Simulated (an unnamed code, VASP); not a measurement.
# Cross-check of WS2 between VASP and the unnamed code, part 2 of 2

Wanted: the spread between two codes on one cell, functional and k mesh. The cell is taken from a series of runs on this material, whose earlier steps may have relaxed, scaled, displaced or heated it; both programs get it as it stands.

VASP 6.6.1 and the unnamed code.

So far: The structure; VASP: zone-centre phonons, PBEsol.

## 3. The unnamed code: zone-centre phonons, PBEsol

Level of this step: the unnamed code beside VASP: Kohn-Sham DFT, plane waves, PBEsol (unnamed code).

The unnamed code runs on its default PAW (the set named soft_2) files.

The same cell, functional and mesh now go to the unnamed code, which takes its cutoff from its data sets.

input.yaml reads:

```yaml
crystal:
  lattice:
    - [3.1456668294, 0.0, 0.0]
    - [-1.5728334147, 2.7242273861, 0.0]
    - [0.0, 0.0, 30.0]
  atoms:
    - { symbol: W, position: [0.3333333333, 0.6666666667, 0.3333333333] }
    - { symbol: S, position: [0.6666666667, 0.3333333333, 0.3855613027] }
    - { symbol: S, position: [0.6666666667, 0.3333333333, 0.281105364] }
  periodic: [true, true, false]
kpoints:
  mp_grid: { grid: [12, 12, 1] }
hamiltonian:
  xc: pbesol
scf:
  occupations: { method: fixed }
output:
  eigenvalues: true
phonons:
  method: dfpt
  qmesh: [6, 6, 1]
  temperatures: { t_max: 1000, t_step: 50 }
  qpath:
    path:
      - [0.0, 0.0, 0.0]
      - [0.5, 0.0, 0.0]
      - [0.33333333, 0.33333333, 0.0]
      - [0.0, 0.0, 0.0]
    npoints: 10
  isolated: true
  non_analytic_term:
    high_frequency_dielectric_tensor: [[3.5847, 0.0, 0.0], [0.0, 3.5847, 0.0], [0.0, 0.0, 1.1701]]
    born_effective_charges:
      - { species: W, tensor: [[-0.6427, 0.0, 0.0], [0.0, -0.6427, 0.0], [0.0, 0.0, -0.0609]] }
      - { species: S, tensor: [[0.3213, 0.0, 0.0], [0.0, 0.3213, 0.0], [0.0, 0.0, 0.0304]] }
      - { species: S, tensor: [[0.3213, 0.0, 0.0], [0.0, 0.3213, 0.0], [0.0, 0.0, 0.0304]] }
    source: "zone-centre run at this cell"
```

The run is started by

```bash
> dft run input.yaml --threads 8 --pin off --max-ram 14336MiB --backend cpu --events-out ev --progress --plain --runs-dir out
```

Numbers of over 12 decimals in the logs are rounded to 6 here.

Log:

```text
Warning: phonons: the dynamical matrix that this run interpolates holds no multipole term above the dipole-dipole one, and a site of this crystal is no centre of inversion, so its interpolated transverse optical and acoustic branches and sound speeds can stay off near Gamma, and the density of states and the thermodynamics with them. What a run solves at a wave vector of phonons.qpoints, Gamma apart, where the deck admits one, is free of this, and under fd what a larger phonons.supercell samples
Engine: dft, aarch64-unknown-linux-gnu
Pseudopotentials: kind: paw
Pseudopotential: W, paw, valence charge 14, recommended cutoff 420 eV (normal), W.paw
Pseudopotential: S, paw, valence charge 6, recommended cutoff 420 eV (normal), S.paw
Functional definition: PBEsol
  exchange = pbesol_x
  correlation = pbesol_c
Crystal: 3 atoms, lattice volume = 257.085 Å³
Basis set: ecut = 420 eV, 4961 PW (Γ), exchange–correlation on 48×48×432 points (8 copies of the dense FFT grid, shifted against one another)
Bands: 17, of which v1, the nominal top of the filled ones, is band 13 counted from 1 (12 counted from 0)
Symmetry: 12 space group operations
k-points: 19 of 144 (time reversal used)
Non-local potential: W, projectors of the file, l = 0: 3, l = 1: 2, l = 2: 2, l = 3: 1
Non-local potential: S, projectors of the file, l = 0: 2, l = 1: 2, l = 2: 2
PAW form: soft (Blöchl's): semilocal exchange-correlation on the pseudo side does not see the compensation charge
PAW frozen core: W, regenerated for the run's functional, and the local potential with it (the file was generated under x = pbe(κ = 0.804, μ = 0.219515), c = pbe(β = 0.066725))
PAW frozen core: S, regenerated for the run's functional, and the local potential with it (the file was generated under x = pbe(κ = 0.804, μ = 0.219515), c = pbe(β = 0.066725))
PAW one-centre angular grid: W, 590 points (default); XC on 64 Gauss nodes
PAW one-centre angular grid: S, 110 points (default); XC on 64 Gauss nodes
Initial density: superposition of atomic densities (neutral atoms: chi_scale 0, normalization atom), corrected by the library's trained network
Initial wavefunctions: pseudopotential atomic-orbital guess
Functional: x = pbesol(κ = 0.804, μ = 0.123457), c = pbesol(β = 0.046)
SCF iter   1: F=—  HF=-12029.063171 eV  |F-HF|=—  |Δ(HF+E_count)|=         —  Δρ=4.39e-3  dr2=1.17e-1  ethr=1.77e-3  ⟨swp⟩=8.1  Hψ=2253  notcnv=0  defer=36
preconditioner: auto → none  [insulator: Δε(μ)=1.917 eV  Ē_g=8.788 eV  n_scr=16 (ndim 8)  ℏωp=9.8 eV  f_vac=0.765  ε∞_Penn≈2.2]
SCF iter   2: F=—  HF=-12029.116071 eV  |F-HF|=—  |Δ(HF+E_count)|=   5.29e-2  Δρ=6.44e-3  dr2=4.02e-1  ethr=4.52e-4  ⟨swp⟩=5.1  Hψ=1026  notcnv=0  defer=37  recentre
SCF iter   3: F=—  HF=-12029.051009 eV  |F-HF|=—  |Δ(HF+E_count)|=   6.51e-2  Δρ=1.53e-3  dr2=4.14e-3  ethr=4.52e-4  ⟨swp⟩=4.5  Hψ=660  notcnv=0  defer=38
SCF iter   4: F=—  HF=-12029.054461 eV  |F-HF|=—  |Δ(HF+E_count)|=   3.45e-3  Δρ=4.16e-4  dr2=2.89e-4  ethr=1.59e-5  ⟨swp⟩=4.0  Hψ=988  notcnv=0  defer=38
SCF iter   5: F=—  HF=-12029.054615 eV  |F-HF|=—  |Δ(HF+E_count)|=   1.54e-4  Δρ=1.73e-4  dr2=4.08e-5  ethr=1.11e-6  ⟨swp⟩=3.4  Hψ=725  notcnv=0  defer=38
SCF iter   6: F=—  HF=-12029.054640 eV  |F-HF|=—  |Δ(HF+E_count)|=   2.54e-5  Δρ=5.16e-5  dr2=8.06e-6  ethr=1.57e-7  ⟨swp⟩=3.3  Hψ=720  notcnv=0  defer=38
SCF iter   7: F=—  HF=-12029.054638 eV  |F-HF|=—  |Δ(HF+E_count)|=   1.61e-6  Δρ=1.69e-5  dr2=7.03e-7  ethr=3.10e-8  ⟨swp⟩=3.7  Hψ=738  notcnv=0  defer=37
SCF iter   8: F=—  HF=-12029.054638 eV  |F-HF|=—  |Δ(HF+E_count)|=   5.45e-7  Δρ=4.51e-6  dr2=5.05e-8  ethr=2.71e-9  ⟨swp⟩=3.3  Hψ=764  notcnv=0  defer=36
SCF iter   9: F=—  HF=-12029.054638 eV  |F-HF|=—  |Δ(HF+E_count)|=   1.89e-8  Δρ=4.97e-7  dr2=7.19e-10  ethr=1.94e-10  ⟨swp⟩=3.5  Hψ=766  notcnv=0  defer=36
SCF iter  10: F=-12029.054638 eV  HF=-12029.054638 eV  |F-HF|=3.27e-11  |Δ(HF+E_count)|=  7.84e-10  Δρ=6.85e-8  dr2=8.74e-12  ethr=1.00e-12  ⟨swp⟩=18.3  Hψ=4185  notcnv=0
SCF 1 converged in 10 iterations: F = -12029.054638 eV  dr2 = 8.74e-12
  greatest PAW one-centre occupation: 1.000 electrons in one spin orbital (limit 2), on the W atom at site 0 (counted from 0), in its partial waves of l = 0
NSCF: frozen V_eff on 19 k-points
NSCF: frozen V_eff on 43 k-points
DFPT response loops at q = (0, 0, 0) (fractional): preconditioner auto → none (the input reference at scf.mixing.eps_inf says where Resta's filter doesn't serve); β = 0.50; Broyden in place of MSR1
NSCF: frozen V_eff on 156 k-points
DFPT response loops at q = (0, 0.166667, 0) (fractional): mixed as the last ones told, above
NSCF: frozen V_eff on 156 k-points
DFPT response loops at q = (0, 0.333333, 0) (fractional): mixed as the last ones told, above
NSCF: frozen V_eff on 86 k-points
DFPT response loops at q = (0, -0.5, 0) (fractional): mixed as the last ones told, above
NSCF: frozen V_eff on 288 k-points
DFPT response loops at q = (0.166667, 0.166667, 0) (fractional): mixed as the last ones told, above
NSCF: frozen V_eff on 288 k-points
DFPT response loops at q = (0.166667, 0.333333, 0) (fractional): mixed as the last ones told, above
NSCF: frozen V_eff on 156 k-points
DFPT response loops at q = (0.333333, 0.333333, 0) (fractional): mixed as the last ones told, above
SCF converged after 10 iterations
Free energy (F): -12029.054638 eV
Harris-Foulkes:  -12029.054638 eV  (|F-HF|=3.27e-11)
Internal energy: -12029.054638 eV  (E = F + TS)
E sigma→0 (E₀):  -12029.054638 eV
Fermi energy:    -5.739784 eV
--- Per-component energies (eV) ---
  E_band       = -623.233658
  E_kinetic    = 666.962924
  E_local      = -44893.092091  (includes V_loc(G=0)·N_el)
  E_nonlocal   = 60.299854
  E_hartree    = 22047.444464
  E_xc         = -458.643799
  E_vxc        = -414.870585  (∫ρ·V_xc dr)
  E_paw        = -9604.534725  (= ΣΔE_a)
  E_vpaw       = -137.422594  (= ΣTr[D̂ρ^β])
  E_aug_tail   = -0.000066  (compensation charges beyond the density's cutoff)
  E_ewald      = 20152.163111
  E_core_change = 0.345691  (= ΣΔE_core)
  E_smearing   = -0.000000  (= −TS)
  E_closure    = -0.000000  (closes the sum)
  Σ components = -12029.054638   (vs F -12029.054638, Δ=0.00e0)
--- Band table (eV; the first three rows and the last of 19) ---
  k-point 0: bands = [... 9 lower, -7.9210, -7.3087, -7.3087, -5.8656, -2.7492, -2.7492, -2.5717, -2.5717]
  k-point 1: bands = [... 9 lower, -8.3147, -7.4982, -7.1239, -5.9145, -2.8848, -2.8604, -2.6825, -2.5254]
  k-point 2: bands = [... 9 lower, -8.1453, -7.9378, -7.1262, -6.1607, -3.3443, -2.9205, -2.8559, -2.0154]
  k-point 18: bands = [... 9 lower, -9.6373, -9.0475, -8.1386, -5.7398, -3.8033, -2.4359, -1.5749, 0.0271]
--- Phonons (Γ-DFPT): 4 representative perturbations + reference (Σ response iterations 19) ---
  ASR residual: 1.005e-4 → 0.000e0 eV/Å²; symmetrization residual: 8.083e-6 eV/Å²
  ASR residual per site (eV/Å²): 6.83e-5 1.00e-4 1.00e-4
  Γ frequencies (cm⁻¹): 0.00 0.00 0.00 295.28 295.28 355.56 355.56 416.16 437.85
--- Phonons (arbitrary-q DFPT): 7 irreducible q on the 6×6×1 mesh ---
  q = [0.0000, 0.0000, 0.0000] (star 1, of the zone-centre solve; hermiticity 4.82e-7, symmetrization 3.40e-13): -0.00 0.00 0.00 295.28 295.28 355.56 355.56 416.16 437.85
  q = [0.0000, 0.1667, 0.0000] (star 6, 6 solved perturbations on 78 of 144 k-point pairs; hermiticity 4.85e-7, symmetrization 1.45e-9): 39.18 69.47 106.35 303.23 316.82 352.31 354.54 412.26 417.09
  q = [0.0000, 0.3333, 0.0000] (star 6, 6 solved perturbations on 78 of 144 k-point pairs; hermiticity 4.16e-7, symmetrization 7.38e-10): 108.75 116.25 165.23 315.55 345.29 347.37 358.78 376.44 407.45
  q = [0.0000, -0.5000, 0.0000] (star 3, 6 solved perturbations on 43 of 144 k-point pairs; hermiticity 3.14e-7, symmetrization 1.38e-9): 130.16 141.75 177.70 320.61 342.30 347.09 366.39 368.64 404.76
  q = [0.1667, 0.1667, 0.0000] (star 6, 4 solved perturbations in 444 linear systems a pass and spin channel, the states on 144 of 144 k-point pairs; hermiticity 4.72e-7, symmetrization 2.76e-10): 89.55 118.48 149.05 315.99 339.41 348.45 354.75 386.52 407.44
  q = [0.1667, 0.3333, 0.0000] (star 12, 6 solved perturbations on 144 of 144 k-point pairs: no pair is spared here; hermiticity 3.80e-7, symmetrization 2.68e-10): 136.01 144.71 170.52 330.47 347.26 347.82 360.38 364.51 400.01
  q = [0.3333, 0.3333, 0.0000] (star 2, 4 solved perturbations in 218 linear systems a pass and spin channel, the states on 78 of 144 k-point pairs; hermiticity 2.35e-7, symmetrization 3.42e-8): 143.93 147.12 183.65 337.34 349.17 351.96 357.11 361.26 392.35
  sum rule: each row above includes the acoustic sum rule's correction from the zone centre's row sums; it moved no ω² by more than (0.92 cm⁻¹)²
  mesh force constants: q→R imaginary residual 7.78e-19; ASR residual 1.005e-4 → 0.000e0 eV/Å²; symmetrization residual 3.908e-14 eV/Å²
  interpolated dispersion: 31 rows × 9 modes
  density of states and harmonic sums: on the 24×24×1 q-mesh, interpolated from the force constants of a 6×6×1 supercell (with the dipole–dipole term of supplied tensors)
  largest difference from the sums on the solved wave vectors: F 2.72e-2 eV, S 3.39e-5 and C_V 6.73e-6 eV/K
  zero-point energy: 0.156693 eV/cell   skipped modes (ω ≤ 0): 3   left out of the sums: 5.79e-4 of the cell's modes: C_V's classical limit lies that fraction below 3 k_B per atom; for a crystal, a wire or a layer, F and S can be off by more, and a phonons.interpolated_qmesh denser along its periods is the remedy for the sampling
```

Run time: 3.7 min. Hardware: 8 threads of Arm Neoverse V1, shared host.

## 4. Differences

Known differences besides the potentials themselves: fixed occupations in the unnamed code, narrow Gaussian smearing in VASP; the unnamed code cuts the interaction across the vacuum, VASP repeats the sheet with a dipole correction (LDIPOL); VASP's run holds the zone centre alone; the data sets hold 26 valence electrons in the unnamed code (on its default PAW (the set named soft_2) files) and 18 in VASP; the cutoff is 420 eV in the unnamed code and 600 eV in VASP; the unnamed code makes its cores anew for this functional, VASP keeps those of its PBE data sets. Total energies have different zeros and are not compared.

Both answers:

| quantity | unnamed code | VASP | difference |
| --- | --- | --- | --- |
| frequency 9 of the sorted lists (cm⁻¹) | 437.9 | 469.0 | -31.2 |

That frequency is where the two lists differ most. Here are all the zone-centre modes by rising frequency (cm⁻¹; imaginary ones negative). Three are rigid translations and should lie at zero:

| program | modes |
| --- | --- |
| unnamed code | 0.0, 0.0, 0.0, 295.3, 295.3, 355.6, 355.6, 416.2, 437.9 |
| VASP | -29.0, 0.0, 0.0, 297.4, 297.4, 357.9, 357.9, 421.2, 469.0 |

Not compared: the zone-centre modes one by one (VASP has an acoustic mode far from zero). Where the cell holds vacuum, a pressure given here is an average over it and none of the material.

## 5. What came out

```json
{"difference in frequency 9 of the sorted lists (zone-centre phonons, PBEsol)": "-31 cm⁻¹"}
```

The difference in frequency 9 of the sorted lists is -31 cm⁻¹ (zone-centre phonons, PBEsol). The data sets hold unlike numbers of valence electrons (26 in the unnamed code and 18 in VASP), so part of the differences may come from the potentials. What causes the difference of the zone-centre phonons, PBEsol pair stays open here. 1 further pair of this series is not shown here. Such differences can come from data sets, numerical settings and the points named under the comparisons, not from the functional's error against experiment.

## Correction: the dipole correction in a response run

The run discussed here is from an earlier part, so its input isn't shown above.

The input of VASP's phonon run of WS2 at PBEsol with ENCUT = 600 combines linear response (IBRION = 8) with the dipole correction (LDIPOL). VASP doesn't warn of that, but in this version the combination can spoil the modes that move atoms along the normal. The modes show it: a free slab can be moved in any direction at no cost, so three of them must be zero, yet only two lie within 10 cm⁻¹ of zero.

The rerun leaves the dipole correction out. Changes to INCAR:

```diff
-LDIPOL = .TRUE.
-IDIPOL = 3
-DIPOL = 0.5 0.5 0.333
-LVHAR = .TRUE.
-KPAR = 2
+KPAR = 4
```

KPAR shares the k points among the ranks. The runs side by side:

| run | LDIPOL |
| --- | --- |
| first run | on |
| rerun | off |
| finite displacements | on |

The modes in cm⁻¹, with imaginary ones negative and each column sorted, so that a row need not be the same vibration throughout:

| no. | first run | rerun | finite displacements | unnamed code, unchanged |
| --- | --- | --- | --- | --- |
| 1 | -29.0 | 0.0 | 0.0 | 0.0 |
| 2 | 0.0 | 0.0 | 0.0 | 0.0 |
| 3 | 0.0 | 0.0 | 0.0 | 0.0 |
| 4 | 297.4 | 297.4 | 297.4 | 295.3 |
| 5 | 297.4 | 297.4 | 297.4 | 295.3 |
| 6 | 357.9 | 357.9 | 357.8 | 355.6 |
| 7 | 357.9 | 357.9 | 357.8 | 355.6 |
| 8 | 421.2 | 420.6 | 420.6 | 416.2 |
| 9 | 469.0 | 440.2 | 440.2 | 437.9 |

Finite displacements (IBRION = 6) are an independent check, and do work with the dipole correction. Row by row, the rerun and that check differ by at most 0.1 cm⁻¹. The first run was on 2 MPI ranks of Intel Xeon at 2.80GHz (Skylake/Cascade Lake), shared host. The new runs used another build of VASP 6.6.1, on 4 MPI ranks of AMD EPYC (Zen 4) in a virtual machine, shared host.

Row by row, the first run and the rerun differ most at no. 1 (-29.0 against 0.0 cm⁻¹) and no. 9 (469.0 against 440.2 cm⁻¹). Row by row, the rerun and the unnamed code differ by at most 4.5 cm⁻¹. The new values replace the first ones. The other numbers above are still those of the first settings.

[Lines on the potential files, build, host, timing and source positions are cut from VASP's logs without a mark.]

[Logs are printed without paths, hosts, clocks, repeated set-up lines and the standing remarks that a program may print on its own settings, such as how far it seeks lower states.]

[Hosts, paths, dates, database ids (printed as entryN), source tags and the programs' standing remarks are cut or masked in the printed files.]

[VASP runs that did not converge can be left out without a line of their own.]
